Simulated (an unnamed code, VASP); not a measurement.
# Cross-check of CuRh (Cu-Rh stack, (111) layers) between VASP and the unnamed code, part 2 of 2

Wanted: the spread between two codes on one cell, functional and k mesh. Of the first pair: The structure shown is the start of the unnamed-code relaxation below; VASP solves that cell, so the two are compared at the walk's first step.

VASP 6.6.1 and the unnamed code.

So far. Step 4 (Side by side): The forces differ by 7.5 meV/Å r.m.s., which is 1.5 % of the r.m.s. force of 0.497 eV/Å (both taken over all components). Where the cell holds vacuum, a pressure given here is an average over it and none of the material. Step 5 (unnamed code: relaxation, PBEsol): This is the run of step 2 again, met here at its other cell.

### Step 6. VASP: single point, PBEsol, relaxed cell, pair 2

Level of this step: PBEsol; plane waves and PAW (Cu, Rh_pv) (VASP).

The same cell, functional, mesh and smearing now go to VASP, with its own data sets.

INCAR

```
SYSTEM = CuRh
PREC = Accurate
ENCUT = 520
EDIFF = 1E-06
NELM = 120
ISMEAR = 0
SIGMA = 0.1
LREAL = .FALSE.
ALGO = Normal
GGA = PS
NBANDS = 19
LASPH = .TRUE.
LORBIT = 11
LWAVE = .FALSE.
LCHARG = .FALSE.
ISIF = 2
LDIPOL = .TRUE.
IDIPOL = 3
DIPOL = 0.5 0.5 0.234
LVHAR = .TRUE.
GGA_COMPAT = .FALSE.
NELMDL = -8
KPAR = 2
```

POSCAR

```
CuRh
1.0
    2.5521304727     -0.0000027418      0.0000000000
   -1.2760628619      2.2102111941      0.0000000000
    0.0000000000      0.0000000000     28.1878614963
Cu Rh
1 1
Direct
    0.0000000000      0.0000000000      0.1965531444
    0.3333333333      0.6666666667      0.2715181919
```

KPOINTS

```
Automatic mesh
0
Gamma
9 9 1
0 0 0
```

The projector-augmented-wave data sets are Cu and Rh_pv (PBE family, release 64).

Launch:

```console
$ mpirun -np 2 vasp_std
```

Numbers of over 12 decimals in the logs are rounded to 6 here.

What it wrote:

```text
[banner, memory and clock lines left out]
running    2 mpi-ranks, on    1 nodes
[...]
[... a notice as in an earlier step ...]

 LDA part: xc-table for (Slater+PW92), standard interpolation
 POSCAR, INCAR and KPOINTS ok, starting setup
[...]
entering main loop
       N       E                     dE             d eps       ncg     rms          rms(c)
DAV:   1     0.153919243016E+03    0.15392E+03   -0.13528E+04   640   0.119E+03
DAV:   2    -0.461045880833E+01   -0.15853E+03   -0.15244E+03   491   0.285E+02
DAV:   3    -0.125069984652E+02   -0.78965E+01   -0.75592E+01   558   0.714E+01
DAV:   4    -0.128162344881E+02   -0.30924E+00   -0.30406E+00   522   0.131E+01
[...]
DAV:  26    -0.108989146488E+02   -0.50806E-05   -0.38823E-07   415   0.107E-02    0.109E-03
DAV:  27    -0.108989175356E+02   -0.28868E-05   -0.19690E-07   400   0.850E-03    0.233E-04
DAV:  28    -0.108989182182E+02   -0.68259E-06   -0.29003E-08   399   0.143E-03
   1 F= -.10898918E+02 E0= -.10896551E+02  d E =-.473500E-02
```

From OUTCAR (step 6):

```text
  Total        0.0385182      0.0385182      0.0195909     -0.0000000      0.0000000      0.0000000
  in kB        0.3881303      0.3881303      0.1974090     -0.0000000      0.0000000      0.0000000
  external PRESSURE =       0.3245565 kB  Pullay stress =       0.0000000 kB

 POSITION                                       TOTAL-FORCE (eV/Angst)
 -----------------------------------------------------------------------------------
      0.00000      0.00000      5.54041        -0.000000      0.000000     -0.017088
      0.00000      1.47347      7.65352         0.000000      0.000000      0.017088
 -----------------------------------------------------------------------------------
    total drift:                                0.000001     -0.000000      0.000316

  FREE ENERGIE OF THE ION-ELECTRON SYSTEM (eV)
  ---------------------------------------------------
  free  energy   TOTEN  =       -10.8989182182 eV

  energy  without entropy=      -10.8941832170  energy(sigma->0) =      -10.89655072

[... 1 part as in an earlier step ...]

[... 2 further parts left out ...]
[key lines of the parts left out:]
E-fermi :  -2.8423
```

The run ends at a pressure of 0.03 GPa, with forces up to 0.017 eV/Å.

### Step 7. Differences

What differs besides the data sets and the points named for the pairs above, as far as they apply: the data sets hold 36 valence electrons in the unnamed code (on its default PAW (the set named soft_2) files) and 26 in VASP. Total energies have different zeros and are not compared.

The largest component of a force difference here is 17 meV/Å. Where the cell holds vacuum, a pressure given here is an average over it and none of the material.

### Step 8. The unnamed code: zone-centre phonons, PBEsol

Second derivatives magnify differences that forces hide, and they need a tight electronic threshold.

The cell is taken from a series of runs on this material, whose earlier steps may have relaxed, scaled, displaced or heated it; both programs get it as it stands.

input.yaml

```yaml
crystal:
  lattice:
    - [2.5524236435, -2.7422e-06, 0.0]
    - [-1.276209447, 2.2104650876, 0.0]
    - [0.0, 0.0, 28.1878614963]
  atoms:
    - { symbol: Cu, position: [0.0, 0.0, 0.1965622058] }
    - { symbol: Rh, position: [0.3333333333, 0.6666666667, 0.2715091305] }
  periodic: [true, true, false]
kpoints:
  mp_grid: { grid: [8, 8, 1] }
hamiltonian:
  xc: pbesol
scf:
  occupations: { method: methfessel_paxton, width: 0.2 }
output:
  eigenvalues: true
phonons:
  method: dfpt
  qmesh: [2, 2, 1]
  temperatures: { t_max: 1000, t_step: 50 }
  qpath:
    path:
      - [0.0, 0.0, 0.0]
      - [0.5, 0.0, 0.0]
      - [0.33333333, 0.33333333, 0.0]
      - [0.0, 0.0, 0.0]
    npoints: 10
```

Launch:

```console
$ dft run input.yaml --threads 4 --pin off --max-ram 16384MiB --backend cpu --events-out ev --progress --plain --runs-dir out
```

What it wrote:

```text
[...]
Crystal: 2 atoms, lattice volume = 159.037 Å³
Basis set: ecut = 420 eV, 3173 PW (Γ), exchange–correlation on 36×36×384 points (8 copies of the dense FFT grid, shifted against one another)
Bands: 22, of which v1, the nominal top of the filled ones, is band 18 counted from 1 (17 counted from 0)
Symmetry: 6 space group operations
k-points: 10 of 64 (time reversal used)
[...]
largest difference from the sums on the solved wave vectors: F 2.27e-1 eV, S 3.18e-4 and C_V 9.07e-5 eV/K
  zero-point energy: 0.046481 eV/cell   skipped modes (ω ≤ 0): 100, of them read as no rigid motion or as one in doubt: 97 (1.194e0 modes/cell left out, lowest -72.61 cm⁻¹)   left out of the sums: 2.00e-1 of the cell's modes: C_V's classical limit lies that fraction below 3 k_B per atom; for a crystal, a wire or a layer, F and S can be off by more, and a phonons.interpolated_qmesh denser along its periods is the remedy for the sampling
[key lines of the parts left out:]
SCF converged after 13 iterations
Free energy (F): -12925.896505 eV
Fermi energy:    -5.233871 eV
```

Run time: 38 s. Hardware: 4 threads of Arm Neoverse V1, shared host; peak memory 0.77 GiB.

### Step 9. VASP: zone-centre phonons, PBEsol

The same cell, functional, mesh and smearing now go to VASP, with its own data sets.

INCAR, as its differences from that of step 6:

```diff
@@ -2,7 +2,7 @@
 PREC = Accurate
-ENCUT = 520
-EDIFF = 1E-06
+ENCUT = 600
+EDIFF = 1E-08
 NELM = 120
-ISMEAR = 0
-SIGMA = 0.1
+ISMEAR = 1
+SIGMA = 0.2
 LREAL = .FALSE.
@@ -20,2 +20,3 @@
 LVHAR = .TRUE.
+IBRION = 8
 GGA_COMPAT = .FALSE.
```

POSCAR

```
CuRh
1.0
    2.5524236435     -0.0000027422      0.0000000000
   -1.2762094470      2.2104650876      0.0000000000
    0.0000000000      0.0000000000     28.1878614963
Cu Rh
1 1
Direct
    0.0000000000      0.0000000000      0.1965622058
    0.3333333333      0.6666666667      0.2715091305
```

KPOINTS

```
Automatic mesh
0
Gamma
8 8 1
0 0 0
```

Launch:

```console
$ mpirun -np 2 vasp_std
```

What it wrote:

```text
[... set-up lines as in an earlier step ...]
 entering main loop
       N       E                     dE             d eps       ncg     rms          rms(c)
DAV:   1     0.170690864375E+03    0.17069E+03   -0.14235E+04   524   0.132E+03
DAV:   2    -0.448776723541E+01   -0.17518E+03   -0.16896E+03   420   0.302E+02
DAV:   3    -0.124839099376E+02   -0.79961E+01   -0.76557E+01   489   0.741E+01
DAV:   4    -0.128133312063E+02   -0.32942E+00   -0.32489E+00   449   0.143E+01
[...]
DAV:  29    -0.108480496359E+02   -0.11361E-06   -0.33465E-09   365   0.104E-03    0.129E-04
DAV:  30    -0.108480496945E+02   -0.58646E-07   -0.28854E-09   330   0.116E-03    0.345E-05
DAV:  31    -0.108480497027E+02   -0.81559E-08   -0.30860E-10   329   0.307E-04
   1 F= -.10848050E+02 E0= -.10844538E+02  d E =-.105366E-01
 Linear response reoptimize wavefunctions to high precision
DAV:   1    -0.108480497069E+02   -0.42642E-08   -0.16610E-10   302   0.288E-04
DAV:   2    -0.108480497069E+02    0.10914E-10   -0.14684E-11   309   0.524E-05
 Linear response DOF=           4
 Linear response progress:
[...]
RMM:  15    -0.468167866268E+00    0.64957E-06   -0.74745E-08  2765   0.480E-04    0.105E-05
RMM:  16    -0.468168080257E+00   -0.21399E-06   -0.77576E-08  2679   0.325E-04    0.578E-06
RMM:  17    -0.468168090133E+00   -0.98754E-08   -0.31204E-08  2792   0.242E-04    0.754E-06
 first order change of Fermi-energy  -0.14782E-02
 force on displaced ion       2 direction 1 :  -1.030  -0.000   0.001
 Linear response progress:
  Degree of freedom:   4/  4
       N       E                     dE             d eps       ncg     rms          rms(c)
RMM:   1    -0.104819408785E+01   -0.10482E+01    0.20870E+01   460   0.811E+01
RMM:   2    -0.778820109471E+00    0.26937E+00   -0.18198E+00   771   0.132E+01    0.138E+00
RMM:   3    -0.101316084961E+01   -0.23434E+00   -0.85761E-01   780   0.861E+00    0.425E+00
RMM:   4    -0.645726504506E+00    0.36743E+00   -0.31431E-01   664   0.682E+00    0.435E-01
[...]
RMM:  26    -0.646304381544E+00   -0.28764E-07   -0.69296E-10   775   0.619E-05    0.411E-07
RMM:  27    -0.646304395878E+00   -0.14334E-07   -0.57248E-10   741   0.604E-05    0.197E-07
RMM:  28    -0.646304400748E+00   -0.48698E-08   -0.52062E-10   678   0.593E-05    0.130E-07
 first order change of Fermi-energy   0.85989E+00
 force on displaced ion       2 direction 3 :   0.000   0.000 -57.953
 Linear response finished
```

OUTCAR, selected parts (step 9):

```text
  Total        0.2179569      0.2179569     -0.0992702     -0.0000000      0.0000000      0.0000000
  in kB        2.1957504      2.1957504     -1.0000714     -0.0000000      0.0000000      0.0000000
  external PRESSURE =       1.1304765 kB  Pullay stress =       0.0000000 kB

 POSITION                                       TOTAL-FORCE (eV/Angst)
 -----------------------------------------------------------------------------------
      0.00000      0.00000      5.54067         0.000000     -0.000000      0.035873
      0.00000      1.47364      7.65326        -0.000000      0.000000     -0.035873
 -----------------------------------------------------------------------------------
    total drift:                                0.000001     -0.000000      0.000100

[... 2 further parts left out ...]
```

Energies printed during the response cycles are not total energies of the cell.

### Step 10. Comparison

What differs besides the data sets and the points named for the pairs above, as far as they apply: VASP's run holds the zone centre alone; the data sets hold 36 valence electrons in the unnamed code (on its default PAW (the set named soft_2) files) and 26 in VASP; the cutoff is 420 eV in the unnamed code and 600 eV in VASP. Total energies have different zeros and are not compared.

The two programs side by side:

```csv
quantity,unnamed code,VASP,difference
frequency 1 of the sorted lists (cm⁻¹),0.0,-375.8,+375.8
```

That frequency is where the two lists differ most. Here are all the zone-centre modes by rising frequency (cm⁻¹; imaginary ones negative). Three are rigid translations and should lie at zero:

```
program                                  modes
 unnamed      0.0, 0.0, 0.0, 84.4, 84.4, 209.8
   VASP  -375.8, -0.6, -0.6, 85.2, 85.2, 399.9
```

Not compared: the zone-centre modes one by one (VASP has an acoustic mode far from zero). Where the cell holds vacuum, a pressure given here is an average over it and none of the material.

### Step 11. What came out

```json
{
  "r.m.s. force difference (single point, PBEsol, start cell, pair 1)": "1.5 % of the r.m.s. force",
  "r.m.s. force difference (single point, PBEsol, relaxed cell, pair 2)": "9.9 meV/Å",
  "difference in frequency 1 of the sorted lists (zone-centre phonons, PBEsol)": "376 cm⁻¹"
}
```

The r.m.s. force difference is 9.9 meV/Å (single point, PBEsol, relaxed cell, pair 2), within the 12 meV/Å picked in this series as the mark of a large difference. The data sets hold unlike numbers of valence electrons (36 in the unnamed code and 26 in VASP), so part of the differences may come from the potentials. What causes the difference of the zone-centre phonons, PBEsol pair stays open here. 2 further pairs of this series are not shown here. Such differences can come from data sets, numerical settings and the points named under the comparisons, not from the functional's error against experiment.

### A fault in the set-up: the dipole correction in a response run

The input of VASP's phonon run in step 9 combines linear response (IBRION = 8) with the dipole correction (LDIPOL). VASP doesn't warn of that, but in this version the combination can spoil the modes that move atoms along the normal. The modes show it: a free slab can be moved in any direction at no cost, so three of them must be zero, yet only two lie within 10 cm⁻¹ of zero.

The rerun leaves the dipole correction out. Changes to INCAR:

```diff
-LDIPOL = .TRUE.
-IDIPOL = 3
-DIPOL = 0.5 0.5 0.234
-LVHAR = .TRUE.
-KPAR = 2
+KPAR = 4
```

KPAR shares the k points among the ranks. The runs side by side:

| run | LDIPOL |
| --- | --- |
| first run | on |
| rerun | off |
| finite displacements | on |

The modes in cm⁻¹, with imaginary ones negative and each column sorted, so that a row need not be the same vibration throughout:

| no. | first run | rerun | finite displacements | unnamed code, unchanged |
| --- | --- | --- | --- | --- |
| 1 | -375.8 | -0.8 | -0.2 | 0.0 |
| 2 | -0.6 | -0.8 | -0.2 | 0.0 |
| 3 | -0.6 | -0.2 | -0.1 | 0.0 |
| 4 | 85.2 | 85.1 | 84.6 | 84.4 |
| 5 | 85.2 | 85.1 | 84.6 | 84.4 |
| 6 | 399.9 | 210.3 | 210.5 | 209.8 |

Finite displacements (IBRION = 6) are an independent check, and do work with the dipole correction. Row by row, the rerun and that check differ by at most 0.7 cm⁻¹. The first run was on 2 MPI ranks of Intel Xeon Platinum 8375C at 2.90GHz (Ice Lake), shared host. The new runs used another build of VASP 6.6.1, on 4 MPI ranks of AMD EPYC (Zen 4) in a virtual machine, shared host.

Row by row, the first run and the rerun differ most at no. 1 (-375.8 against -0.8 cm⁻¹) and no. 6 (399.9 against 210.3 cm⁻¹). Row by row, the rerun and the unnamed code differ by at most 0.8 cm⁻¹. The new values replace the first ones. The other numbers above are still those of the first settings.

[Lines on the potential files, build, host, timing and source positions are cut from VASP's logs without a mark.]

[Logs are printed without paths, hosts, clocks, repeated set-up lines and the standing remarks that a program may print on its own settings, such as how far it seeks lower states.]

[Hosts, paths, dates, database ids (printed as entryN), source tags and the programs' standing remarks are cut or masked in the printed files.]

[VASP runs that did not converge can be left out without a line of their own.]
